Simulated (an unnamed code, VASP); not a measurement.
## PtSe2: VASP beside the unnamed code

One calculation is typed for both programs; each brings its own data sets. How far apart do they land? The cell is taken from a series of runs on this material, whose earlier steps may have relaxed, scaled, displaced or heated it; both programs get it as it stands.

Program: the unnamed code. Level of theory: plane waves, with VASP 6.6.1 beside it; PBE. Results are calculated unless marked as measured.

### Step 1. Starting point

The cell holds 3 atoms: 1 Pt and 2 Se. Its edges and angles: a = 3.563 Å, b = 3.563 Å, c = 30.460 Å, α = 90.0°, β = 90.0°, γ = 120.0°. Vacuum lies along c.

### Step 2. The unnamed code: zone-centre phonons, PBE

The unnamed code runs on its PAW soft_1 files.

Second derivatives magnify differences that forces hide, and they need a tight electronic threshold.

input.yaml

```yaml
crystal:
  lattice:
    - [3.5629392304, 0.0, 0.0]
    - [-1.7814696152, 3.0855958857, 0.0]
    - [0.0, 0.0, 30.46]
  atoms:
    - { symbol: Pt, position: [0.3333333333, 0.6666666667, 0.3282994091] }
    - { symbol: Se, position: [0.6666666667, 0.3333333333, 0.3780927269] }
    - { symbol: Se, position: [0.6666666667, 0.3333333333, 0.2785060913] }
  periodic: [true, true, false]
kpoints:
  mp_grid: { grid: [15, 15, 1] }
hamiltonian:
  xc: pbe
  pseudopotentials: { kind: paw, paw: { folder: soft_1 } }
scf:
  occupations: { method: methfessel_paxton, width: 0.2 }
output:
  eigenvalues: true
phonons:
  method: dfpt
```

Command:

```bash
dft run input.yaml --threads 4 --pin off --max-ram 16384MiB --backend cpu --events-out ev --progress --plain --runs-dir out
```

Numbers of over 12 decimals in the logs are rounded to 6 here.

Log:

```text
Warning: crystal.symmetry: narrowed to the stabiliser of the run's FFT grids — unitary ops 12 → 6. A phonons.method: dfpt run fills in the rows of the dynamical matrix that it does not solve by its symmetry operations, which is exact only for operations that map its FFT grids onto themselves: filled in by any other, the frequencies could depend on the order in which like atoms are typed, or, by more than the grids' own error, on where the crystal sits among the grids' points. Excluded: 6 operations. The run can therefore solve more perturbations, solve them on more k-points, or both, and cost more. [rest of the remark cut]
Engine: dft, aarch64-unknown-linux-gnu
Pseudopotentials: kind: paw
Pseudopotential: Pt, paw, valence charge 18, recommended cutoff 420 eV (normal), soft_1/Pt.paw
Pseudopotential: Se, paw, valence charge 16, recommended cutoff 420 eV (normal), soft_1/Se.paw
Functional definition: PBE
  parameter kappa = 0.804
  parameter beta = 0.066725
  exchange = pbe_x(kappa = kappa, mu = beta*pi^2/3)
  correlation = pbe_c(beta = beta)
Crystal: 3 atoms, lattice volume = 334.871 Å³
Basis set: ecut = 420 eV, 6455 PW (Γ), exchange–correlation on 48×48×432 points (8 copies of the dense FFT grid, shifted against one another)
Bands: 30, of which v1, the nominal top of the filled ones, is band 25 counted from 1 (24 counted from 0)
Symmetry: 12 space group operations
k-points: 64 of 225 (irreducible under 2 space group operations, time reversal used)
Non-local potential: Pt, projectors of the file, l = 0: 3, l = 1: 2, l = 2: 2, l = 3: 1
Non-local potential: Se, projectors of the file, l = 0: 2, l = 1: 2, l = 2: 3, l = 3: 1
PAW form: soft (Blöchl's): semilocal exchange-correlation on the pseudo side does not see the compensation charge
PAW one-centre angular grid: Pt, 590 points (default); XC on 64 Gauss nodes
PAW one-centre angular grid: Se, 590 points (default); XC on 64 Gauss nodes
Initial density: superposition of atomic densities (neutral atoms: chi_scale 0, normalization atom)
Initial wavefunctions: pseudopotential atomic-orbital guess
Functional: x = pbe(κ = 0.804, μ = 0.219515), c = pbe(β = 0.066725)
SCF iter   1: F=—  HF=-23463.253044 eV  |F-HF|=—  |Δ(HF+E_count)|=         —  Δρ=2.92e-2  dr2=3.12e0  ethr=3.10e-3  ⟨swp⟩=12.1  Hψ=11203  notcnv=0
preconditioner: auto → LDOS  [metal: Δε(μ)=0.048 eV  Ē_g=8.890 eV  σ=0.200 eV  W_gap=0.20  n_scr=18 (ndim 8)  ℏωp=9.5 eV  f_vac=0.776  D(μ)=2.25/eV (n_scr^D=10)  β→1.0]
SCF iter   2: F=—  HF=-23462.782227 eV  |F-HF|=—  |Δ(HF+E_count)|=   4.71e-1  S|Δr|=    0.00e0  Δρ=8.47e-3  dr2=3.14e-1  ethr=3.10e-3  ⟨swp⟩=3.0  Hψ=5051  notcnv=0
SCF iter   3: F=—  HF=-23462.717641 eV  |F-HF|=—  |Δ(HF+E_count)|=   6.46e-2  S|Δr|=    0.00e0  Δρ=3.91e-3  dr2=8.26e-2  ethr=6.29e-4  ⟨swp⟩=3.2  Hψ=4846  notcnv=0
SCF iter   4: F=—  HF=-23462.690831 eV  |F-HF|=—  |Δ(HF+E_count)|=   2.68e-2  S|Δr|=    0.00e0  Δρ=1.02e-3  dr2=3.43e-3  ethr=1.65e-4  ⟨swp⟩=3.8  Hψ=4953  notcnv=0
SCF iter   5: F=—  HF=-23462.690091 eV  |F-HF|=—  |Δ(HF+E_count)|=   7.40e-4  S|Δr|=    0.00e0  Δρ=1.76e-4  dr2=9.59e-5  ethr=6.86e-6  ⟨swp⟩=2.9  Hψ=3892  notcnv=0
SCF iter   6: F=—  HF=-23462.690163 eV  |F-HF|=—  |Δ(HF+E_count)|=   7.14e-5  S|Δr|=    0.00e0  Δρ=4.76e-5  dr2=8.23e-6  ethr=1.92e-7  ⟨swp⟩=3.5  Hψ=4339  notcnv=0
SCF iter   7: F=—  HF=-23462.690167 eV  |F-HF|=—  |Δ(HF+E_count)|=   4.68e-6  S|Δr|=    0.00e0  Δρ=4.77e-6  dr2=7.91e-8  ethr=1.65e-8  ⟨swp⟩=3.0  Hψ=4116  notcnv=0
SCF iter   8: F=—  HF=-23462.690269 eV  |F-HF|=—  |Δ(HF+E_count)|=   1.01e-4  S|Δr|=    0.00e0  Δρ=8.01e-7  dr2=2.34e-9  ethr=1.58e-10  ⟨swp⟩=4.2  Hψ=4928  notcnv=0
SCF iter   9: F=—  HF=-23462.690269 eV  |F-HF|=—  |Δ(HF+E_count)|=   1.66e-8  S|Δr|=    0.00e0  Δρ=1.39e-7  dr2=1.28e-10  ethr=4.67e-12  ⟨swp⟩=3.6  Hψ=4400  notcnv=0
SCF iter  10: F=—  HF=-23462.690269 eV  |F-HF|=—  |Δ(HF+E_count)|=  9.20e-10  S|Δr|=    0.00e0  Δρ=6.63e-8  dr2=1.25e-11  ethr=1.00e-12  ⟨swp⟩=16.9  Hψ=15144  notcnv=0
SCF iter  11: F=-23462.690269 eV  HF=-23462.690269 eV  |F-HF|=8.37e-11  |Δ(HF+E_count)|=  5.09e-11  S|Δr|=    0.00e0  Δρ=1.88e-8  dr2=1.46e-12  ethr=1.00e-12  ⟨swp⟩=8.0  Hψ=10514  notcnv=0
SCF 1 converged in 11 iterations: F = -23462.690269 eV  dr2 = 1.46e-12
  greatest PAW one-centre occupation: 1.000 electrons in one spin orbital (limit 2), on the Pt atom at site 0 (counted from 0), in its partial waves of l = 0
DFPT response loops at Γ: preconditioner auto → none (partly filled bands, converged f_vac=0.778); β = 0.50; Broyden in place of MSR1
SCF converged after 11 iterations
Stability not checked: this state was not tested for a lower state beside it, because cold or Methfessel-Paxton smearing, or corrected tetrahedra, fill the levels in a way that the test cannot read (fill_not_monotonic; see scf.lower_state_search)
Free energy (F): -23462.690269 eV
Harris-Foulkes:  -23462.690269 eV  (|F-HF|=8.37e-11)
Internal energy: -23462.697133 eV  (E = F + TS)
E sigma→0 (E₀):  -23462.691985 eV
Entropy (-TS):   0.006864 eV (2.288 meV/atom)
Fermi energy:    -4.736695 eV
Step filling:    the computed levels leave a gap of 0.0000 eV = 0.0 smearing widths at the electron count; against every level under it full and every level over it empty, smearing changes F+E_penalty+E_count by +2.467 meV and its σ→0 estimate by +0.751 meV
--- Per-component energies (eV) ---
  E_band       = -1846.117783
  E_kinetic    = 815.749355
  E_local      = -132971.779495  (includes V_loc(G=0)·N_el)
  E_nonlocal   = -502.872808
  E_hartree    = 65979.408823
  E_xc         = -400.863703
  E_vxc        = -449.899170  (∫ρ·V_xc dr)
  E_paw        = -13745.200589  (= ΣΔE_a)
  E_vpaw       = -696.133787  (= ΣTr[D̂ρ^β])
  E_aug_tail   = 0.000336  (compensation charges beyond the density's cutoff)
  E_ewald      = 57362.860949
  E_smearing   = 0.006864  (= −TS)
  E_closure    = -0.000000  (closes the sum)
  Σ components = -23462.690269   (vs F -23462.690269, Δ=0.00e0)
--- Band table (eV; the first three rows and the last of 64) ---
  k-point 0: bands = [... 21 lower, -7.4016, -6.5453, -4.0625, -4.0625, -3.8481, -3.8481, -1.8753 (-1.8753°), -0.4181, ... 1 higher]
  k-point 1: bands = [... 21 lower, -7.4476, -6.4723, -4.2761, -4.1135, -4.0211, -3.9519, -1.5735 (-1.5735°), -0.3389, ... 1 higher]
  k-point 2: bands = [... 21 lower, -7.5884, -6.3334, -4.7094, -4.6206, -4.2335, -3.9106, -0.9951 (-0.9952°), -0.1225, ... 1 higher]
  k-point 63: bands = [... 21 lower, -8.0938, -7.3922, -6.7876, -5.5812, -4.4918, -3.5001, -0.4629, 1.5518, ... 1 higher]
  ° read free of the cell's end (the report's vacuum.weakly_bound_levels)
--- Phonons (Γ-DFPT): 6 representative perturbations + reference, on 64 of 225 k-points (Σ response iterations 30) ---
  ASR residual: 4.269e-5 → 0.000e0 eV/Å²; symmetrization residual: 2.278e-5 eV/Å²
  The last average, over the group as it would stand without the narrowing to the FFT grids, took up to 3.607e-6 eV/Å² of the zone centre's force constants
  ASR residual per site (eV/Å²): 4.27e-5 2.32e-5 3.09e-5
  Γ frequencies (cm⁻¹): 0.00 0.00 0.00 104.18 104.18 121.49 121.49 137.53 194.55
  non-analytic LO–TO correction: not included (Born effective charges unavailable; polar crystals: no LO–TO splitting at Γ)
```

It took 2.5 min on 4 threads of Arm Neoverse V1, shared host; peak memory 2.2 GiB.

(Part 1 of 2 ends here.)

[Lines on the potential files, build, host, timing and source positions are cut from VASP's logs without a mark.]

[Logs are printed without paths, hosts, clocks, repeated set-up lines and the standing remarks that a program may print on its own settings, such as how far it seeks lower states.]

[Hosts, paths, dates, database ids (printed as entryN), source tags and the programs' standing remarks are cut or masked in the printed files.]

[VASP runs that did not converge can be left out without a line of their own.]
